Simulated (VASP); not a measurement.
SbS3:

```
Sb S
1.0
    -2.95017    2.95017    2.95017
     2.95017   -2.95017    2.95017
     2.95017    2.95017   -2.95017
Sb S
1 3
Direct
  0.00000 0.00000 0.00000
  0.00000 0.50000 0.50000
  0.50000 0.00000 0.50000
  0.50000 0.50000 0.00000
```

* Program: VASP 6.6.1
* Task: relaxation of cell and atoms
* Functional: PBE
* Potentials or basis: VASP PAW PBE potentials, release 64 (Sb, S)
* Cutoff: 600 eV
* k mesh: 4 × 4 × 4
* Occupations: gaussian, width 0.1 eV
* Spin: no spin polarisation

At the start: pressure -8.7 GPa; volume 25.68 Å³/atom.

Where does the relaxation end?

Over 3 steps the energy falls by 146.8 meV/atom and the volume is 21.13 Å³/atom (-17.7 %); space group Im-3m (No. 229, to 0.05 Å).

The path:
```tsv
step	energy change (eV)	largest force (eV/Å)	pressure (GPa)	volume (Å³)
1	0.0000	0.0000	-8.70	102.71
2	-0.5836	0.0000	1.01	83.35
3	-0.5871	0.0000	-0.01	84.51
```

Final structure:
```xyz
4
Lattice="-2.7645 2.7645 2.7645 2.7645 -2.7645 2.7645 2.7645 2.7645 -2.7645" Properties=species:S:1:pos:R:3 pbc="T T T"
Sb    0.0000    0.0000    0.0000
S     2.7645    0.0000    0.0000
S     0.0000    2.7645    0.0000
S     0.0000    0.0000    2.7645
```

Caveat: the k points lie up to 0.40 Å⁻¹ apart in the final cell; the volume moved by over 15 % at a fixed basis, so the end points are rough.

The PBE cell relaxation behind this (4 atoms in its input) took 60 s of wall time on one MPI rank of AMD EPYC 7R13 (Zen 3). The command was `mpirun -np 1 vasp_std > vasp.out`. The host was shared with other jobs.

A closer look at the VASP input:

There is a warning in the output of the VASP run above:

```
Your highest band is occupied at some k-points! Unless you are
performing a calculation for an insulator or semiconductor, without
unoccupied bands, you have included TOO FEW BANDS!! Please increase
the parameter NBANDS in file INCAR to ensure that the highest band
is unoccupied at all k-points. It is always recommended to include
a few unoccupied bands to accelerate the convergence of
molecular-dynamics runs (even for insulators or semiconductors),
since the presence of unoccupied bands improves wavefunction
prediction and helps to suppress 'band-crossings'.
```

With 15 bands the highest one wasn't always empty. A run without an empty band can't tell whether further states should be occupied, and if they should, its results are off.

The run was repeated with this line in the INCAR, and nothing else changed:

```
NBANDS = 21
```

The warning no longer appears.

|  | first run | second run |
| --- | --- | --- |
| relaxed volume per atom (Å³) | 21.13 | 21.17 |

Here the values hardly move, which could only be known by checking.

Both runs used VASP 6.6.1, the later one in a build with local bug fixes. The second took 32 s on one core of an Intel Xeon 6975P-C, on a shared host.
